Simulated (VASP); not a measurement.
# Mg2Si: excitons from the Bethe-Salpeter equation, part 3 of 3

What does the electron-hole attraction do to the spectrum of Mg2Si? The cell is of the fluorite type, one of the forms listed for this formula. The start is a cell from a database of measured crystal structures.

VASP 6.6.1, plane waves and PAW; the level of theory is named at each step.

So far, lowest excitation (eV): step 5 (BSE, Tamm-Dancoff) 2.28.

### Step 6. Without the electron-hole attraction

This step: BSE on G0W0 on PBE, without the electron-hole attraction; plane waves and PAW (Mg_GW, Si_GW) (VASP 6.6.1).

LADDER = .FALSE. removes the attraction and keeps the local fields, which shows what the attraction does.

INCAR reads:

```
SYSTEM = Mg2Si
PREC = Accurate
ENCUT = 300
ISMEAR = 0
SIGMA = 0.01
LREAL = .FALSE.
GGA = PE
NBANDS = 152
ALGO = BSE
NBANDSO = 4
NBANDSV = 4
OMEGAMAX = 25
NEDOS = 1000
CSHIFT = 0.1
PRECFOCK = Fast
LWAVE = .FALSE.
LCHARG = .FALSE.
ENCUTGW = 100
ANTIRES = 0
LADDER = .FALSE.
```

POSCAR reads:

```
Mg2Si
1.0
    0.0000000000      3.1750000000      3.1750000000
    3.1750000000      0.0000000000      3.1750000000
    3.1750000000      3.1750000000      0.0000000000
Mg Si
2 1
Direct
    0.2500000000      0.2500000000      0.2500000000
    0.7500000000      0.7500000000      0.7500000000
    0.0000000000      0.0000000000      0.0000000000
```

KPOINTS reads:

```
Automatic mesh
0
Gamma
6 6 6
0 0 0
```

Potentials, in the order of the species: Mg_GW and Si_GW (PBE family, release 64).

Command:

```
$ mpirun -np 8 vasp_std
```

Log:

```text
[banner, memory and clock lines left out]
 LDA part: xc-table for (Slater+PW92), standard interpolation
 found WAVECAR, reading the header
 POSCAR, INCAR and KPOINTS ok, starting setup
 FFT: planning ... GRIDC
 FFT: planning ... GRID_SOFT
 FFT: planning ... GRID
 reading WAVECAR
 the WAVECAR file was read successfully
 initial charge from wavefunction
 available memory per node:     93.56 GB, setting MAXMEM to     95806

 Doing            0  frequencies on each core in blocks of            0
 parallelization over k-points
 Using distributed matrix
 Using distributed eigensolver
 allocating two-electron 4 orbital integral table    4    4    4    4
 BSE setting up matrix
 available memory per node:     93.44 GB, setting MAXMEM to     95682
 Calculate matrix elements of the BSE Hamiltonian:
 Workload is divided into blocks of two-electron 4 orbital integrals computed in
  parallel.
 Each block/integral has dimensions  of (   4,   4,   4,   4) orbitals
 Total number of blocks/integrals:                23436
 Number of spins:                                     1
 Number of kpoints:                                 216
 Spin channel:                                        1
  Number of blocks of unoccupied bands:               1
  Number of blocks of occupied bands:                 1
 Number of rows/columns of blocks:                  216

                                                        Time (sec)
               Integrals                 Ranks       Real         CPU
  [         1 -       1728/     23436]     8         1.30        0.00
  [      1729 -       3456/     23436]     8         2.52        0.00
  [      3457 -       5184/     23436]     8         3.77        0.00
  [      5185 -       6912/     23436]     8         5.04        0.00
  [      6913 -       8640/     23436]     8         6.22        0.00
  [      8641 -      10368/     23436]     8         7.44        0.00
  [     10369 -      12096/     23436]     8         8.63        0.00
  [     12097 -      13824/     23436]     8         9.80        0.00
  [     13825 -      15552/     23436]     8        11.02        0.00
  [     15553 -      17280/     23436]     8        12.29        0.00
  [     17281 -      19008/     23436]     8        13.50        0.00
  [     19009 -      20736/     23436]     8        14.73        0.00
  [     20737 -      22464/     23436]     8        15.96        0.00
  [     22465 -      23328/     23436]     8        16.55        0.00
  [     23329 -      23436/     23436]     8        16.70        0.00

[... 7 parts as in an earlier step ...]
```

Wall time 26 s (8 MPI ranks of AMD EPYC 7R43, shared host); peak memory 2 GiB; 3.3 min of CPU time.

OUTCAR, selected parts (step 6):

```text
   NELECT =       8.0000    total number of electrons

 E-fermi :   3.3625

[... 8 parts as in an earlier step ...]

[... 2 further parts left out ...]
```

This step gave:

```
lowest excitation : 2.38 eV
```

The imaginary dielectric function, xx has structure finer than the step of the table below, so its rows give means over 1 eV, whole bins alone (the curve runs from 0 to 25 eV). Peaks (eV: height): 3.2: 64.3, 6.0: 12.0.

From 4 filled and 4 empty bands alone, without any pair above OMEGAMAX = 25 eV, so strength is missing wherever others contribute; lines are broadened by CSHIFT, which also makes the tail under the first line. The imaginary dielectric function, xx by photon energy; means over each step:

| photon energy (eV) | imaginary dielectric function, xx |
| --- | --- |
| 1 | 0.445 |
| 2 | 5.48 |
| 3 | 45.2 |
| 4 | 11.4 |
| 5 | 6.98 |
| 6 | 7.90 |
| 7 | 2.21 |
| 8 | 1.54 |
| 9 | 1.08 |
| 10 | 1.06 |
| 11 | 0.325 |
| 12 | 0.197 |
| 13 | 0.186 |
| 14 | 0.197 |
| 15 | 0.0311 |
| 16 | 0.0165 |
| 17 | 0.0119 |
| 18 | 0.00943 |
| 19 | 0.00771 |
| 20 | 0.00643 |
| 21 | 0.00543 |

The lowest excitation lies at 2.380 eV, +98 meV against the Tamm-Dancoff singlet. Peak heights aren't converged with the mesh, least of all at the onset.

### Step 7. Independent quasiparticles

This step: BSE on G0W0 on PBE, independent quasiparticles; plane waves and PAW (Mg_GW, Si_GW) (VASP 6.6.1).

With LADDER and LHARTREE off the pairs don't interact at all, so the lowest line must equal the direct gap.

INCAR, as its differences from that of step 6:

```diff
@@ -20 +20,2 @@
 LADDER = .FALSE.
+LHARTREE = .FALSE.
```

POSCAR is that of step 6.

KPOINTS is that of step 6.

Command:

```
$ mpirun -np 8 vasp_std
```

Log:

```text
[banner, memory and clock lines left out]
 LDA part: xc-table for (Slater+PW92), standard interpolation
 found WAVECAR, reading the header
 POSCAR, INCAR and KPOINTS ok, starting setup
 FFT: planning ... GRIDC
 FFT: planning ... GRID_SOFT
 FFT: planning ... GRID
 reading WAVECAR
 the WAVECAR file was read successfully
 initial charge from wavefunction
 available memory per node:     93.60 GB, setting MAXMEM to     95850

 Doing            0  frequencies on each core in blocks of            0
 parallelization over k-points
 Using distributed matrix
 Using distributed eigensolver
 allocating two-electron 4 orbital integral table    4    4    4    4
 BSE setting up matrix
 available memory per node:     93.49 GB, setting MAXMEM to     95737
 Calculate matrix elements of the BSE Hamiltonian:
 Workload is divided into blocks of two-electron 4 orbital integrals computed in
  parallel.
 Each block/integral has dimensions  of (   4,   4,   4,   4) orbitals
 Total number of blocks/integrals:                23436
 Number of spins:                                     1
 Number of kpoints:                                 216
 Spin channel:                                        1
  Number of blocks of unoccupied bands:               1
  Number of blocks of occupied bands:                 1
 Number of rows/columns of blocks:                  216

                                                        Time (sec)
               Integrals                 Ranks       Real         CPU
  [         1 -       1728/     23436]     8         0.20        0.00
  [      1729 -       3456/     23436]     8         0.39        0.00
  [      3457 -       5184/     23436]     8         0.58        0.00
  [      5185 -       6912/     23436]     8         0.78        0.00
  [      6913 -       8640/     23436]     8         0.98        0.00
  [      8641 -      10368/     23436]     8         1.19        0.00
  [     10369 -      12096/     23436]     8         1.39        0.00
  [     12097 -      13824/     23436]     8         1.58        0.00
  [     13825 -      15552/     23436]     8         1.77        0.00
  [     15553 -      17280/     23436]     8         1.97        0.00
  [     17281 -      19008/     23436]     8         2.17        0.00
  [     19009 -      20736/     23436]     8         2.37        0.00
  [     20737 -      22464/     23436]     8         2.57        0.00
  [     22465 -      23328/     23436]     8         2.67        0.00
  [     23329 -      23436/     23436]     8         2.70        0.00

[... 7 parts as in an earlier step ...]
```

Wall time 11 s (8 MPI ranks); peak memory 2 GiB.

From OUTCAR (step 7):

```text
   NELECT =       8.0000    total number of electrons

 E-fermi :   3.3625

[... 8 parts as in an earlier step ...]

[... 2 further parts left out ...]
```

This step gave:

```
lowest excitation : 2.376 eV
```

The imaginary dielectric function, xx has structure finer than the step of the table below, so its rows give means over 1 eV, whole bins alone (the curve runs from 0 to 25 eV). Peaks (eV: height): 3.1: 75.9.

From 4 filled and 4 empty bands alone, without any pair above OMEGAMAX = 25 eV, so strength is missing wherever others contribute; lines are broadened by CSHIFT, which also makes the tail under the first line. Table of imaginary dielectric function, xx by photon energy; means over each step:

| photon energy (eV) | imaginary dielectric function, xx |
| --- | --- |
| 1 | 0.530 |
| 2 | 6.91 |
| 3 | 52.4 |
| 4 | 11.2 |
| 5 | 7.36 |
| 6 | 3.79 |
| 7 | 0.714 |
| 8 | 0.549 |
| 9 | 0.305 |
| 10 | 0.213 |
| 11 | 0.0565 |
| 12 | 0.0347 |
| 13 | 0.0253 |
| 14 | 0.0177 |
| 15 | 0.0131 |
| 16 | 0.0105 |
| 17 | 0.00859 |
| 18 | 0.00715 |

The lowest excitation lies at 2.376 eV, +94 meV against the Tamm-Dancoff singlet. Peak heights aren't converged with the mesh, least of all at the onset.

### Step 8. Summary

This step: BSE on G0W0 on PBE; plane waves and PAW (VASP 6.6.1).

Derived from the runs above.

Cost is wall time times ranks on a shared host, for this step alone, without the steps before it. Excitations by level:

| level | first excitation (eV) | cost (core minutes) |
| --- | --- | --- |
| BSE, Tamm-Dancoff | 2.282 | 4.93 |
| without the electron-hole attraction | 2.38 | 3.47 |
| independent quasiparticles | 2.376 | 1.44 |

### Step 9. Summary of results

* BSE, Tamm-Dancoff: lowest vertical excitation 2.282 eV; direct gap 2.376 eV
* without the electron-hole attraction: lowest vertical excitation 2.380 eV; direct gap 2.376 eV
* independent quasiparticles: lowest vertical excitation 2.376 eV; direct gap 2.376 eV

**Reading.** The Bethe-Salpeter equation puts the lowest vertical singlet excitation at 2.282 eV, 0.09 eV below the direct gap of 2.376 eV; the states within 10 meV of it carry 24 % of the strength of the strongest such group among the lowest 40 states. The attraction moves the centre of weight of eps2 xx over the computed range by -0.66 eV against the run without the attraction, a shift that holds the same mesh error. The binding energy was not obtained: in a well-screened crystal the exciton spreads over many cells, and on this mesh its distance from the gap is set by the mesh and is far too large. On such a mesh the heights of single peaks aren't converged either. Bands, response cutoff and mesh of the GW step weren't tested in this session. Only vertical pairs enter; the least gap on the mesh is indirect, 0.529 eV, and its phonon-assisted absorption is absent. Only the bands set by NBANDSO and NBANDSV form pairs, and any pair above OMEGAMAX = 25 eV is dropped, so the spectrum is that of this window; the window can cut degenerate bands. VASP warned in the GW step that its automatic frequency mesh may not suit quasiparticle energies. Not tabulated here, as repeats of values shown or as unfit to read for their mesh, reference level or band range: eps2 curves (empty bands); eps1 curves and static values (BSE, empty bands, independent quasiparticles, without the electron-hole attraction); exciton binding energies (BSE); line lists of runs without attraction (independent quasiparticles, without the electron-hole attraction).

### Following up the warning on the frequency grid

The run discussed here is from an earlier part, so its input isn't shown above.

The log of the G0W0 run holds a warning that should have been acted on:

```text
 -----------------------------------------------------------------------------
|                                                                             |
|           W    W    AA    RRRRR   N    N  II  N    N   GGGG   !!!           |
|           W    W   A  A   R    R  NN   N  II  NN   N  G    G  !!!           |
|           W    W  A    A  R    R  N N  N  II  N N  N  G       !!!           |
|           W WW W  AAAAAA  RRRRR   N  N N  II  N  N N  G  GGG   !            |
|           WW  WW  A    A  R   R   N   NN  II  N   NN  G    G                |
|           W    W  A    A  R    R  N    N  II  N    N   GGGG   !!!           |
|                                                                             |
|     Automatic setting of frequency mesh for GW failed. Frequency mesh       |
|     properly not suitable for determining QP energies. Consider             |
|     increasing number of kpoints.                                           |
|                                                                             |
 -----------------------------------------------------------------------------
```

With NOMEGA = 48 and the range left to VASP, the grid reaches 136 eV, and near 10 eV its points lie 0.89 eV apart. Its first step, 0.21 eV, is too large beside a starting gap of 0.20 eV. The warning suggests more k points, but the grid itself can be refined on the same mesh. A coarse grid also brings a wide broadening, because the default CSHIFT goes as OMEGAMAX/NOMEGA, and that shifts the quasiparticle levels.

The cure is more frequencies, with the end of the grid's dense part (OMEGAMAX) set by hand. CSHIFT is fixed as well, or the broadening would change with every grid. After a fresh ground state and empty bands, the GW step runs with these changes:

```diff
-NOMEGA = 48
+NOMEGA = 384
+MAXMEM = 1400
+OMEGAMAX = 30
+CSHIFT = 0.2
```

MAXMEM only caps each rank's memory. One finer run alone wouldn't show convergence, so it is part of a series:

| run | NOMEGA | OMEGAMAX (eV) | CSHIFT (eV) | spacing near 10 eV (eV) | grid warning | gap (eV) | wall time |
| --- | --- | --- | --- | --- | --- | --- | --- |
| first run | 48 | default | default | 0.89 | yes | 0.529 | 2.5 min |
| the same again | 48 | default | default | 0.89 | yes | 0.529 | 2.3 min |
| test | 192 | 30 | 0.4 | 0.12 | yes | 0.546 | 2.7 min |
| test | 192 | 30 | 0.2 | 0.12 | yes | 0.533 | 2.6 min |
| rerun | 384 | 30 | 0.2 | 0.07 | no | 0.532 | 3 min |

Doubling the grid from 192 to 384 points moves the gap by 1 meV, and the warning is gone. Halving the broadening from 0.4 to 0.2 eV moves it by 13 meV. That leaves about 0.02 eV of doubt from the frequency integration. The first run was on 8 MPI ranks of AMD EPYC 7R43 (Zen 3), shared host. The new runs used another build of VASP 6.6.1, on 8 MPI ranks of AMD EPYC (Zen 4) in a virtual machine, shared host.

The Bethe-Salpeter steps read the quasiparticle levels and the screening, so they were run again on the new ones:

| step | lowest excitation, first (eV) | rerun (eV) | below the direct gap, first (eV) | below it, rerun (eV) | wall time |
| --- | --- | --- | --- | --- | --- |
| BSE, Tamm-Dancoff | 2.282 | 2.266 | 0.094 | 0.094 | 37 s → 48 s |
| without the electron-hole attraction | 2.380 | 2.364 | -0.004 | -0.004 | 26 s → 37 s |
| independent quasiparticles | 2.376 | 2.360 | 0.000 | 0.000 | 11 s → 16 s |

The gap goes from 0.529 to 0.532 eV. So the coarse grid happened to matter little here, which only the rerun could show. Convergence in the bands, the response cutoff and the k mesh is a separate matter, which this test doesn't settle.

[Lines on the potential files, build, host, timing and source positions are cut from VASP's logs without a mark.]

[Logs are printed without paths, hosts, clocks, repeated set-up lines and the standing remarks that a program may print on its own settings, such as how far it seeks lower states.]

[Hosts, paths, dates, database ids (printed as entryN), source tags and the programs' standing remarks are cut or masked in the printed files.]

[Pressures printed for these runs are not shown converged in the cutoff: they can be off by several GPa and have the wrong sign.]

[In band tables of VASP the shares of atoms and orbitals are scaled to a sum of 1 inside the atoms' spheres.]
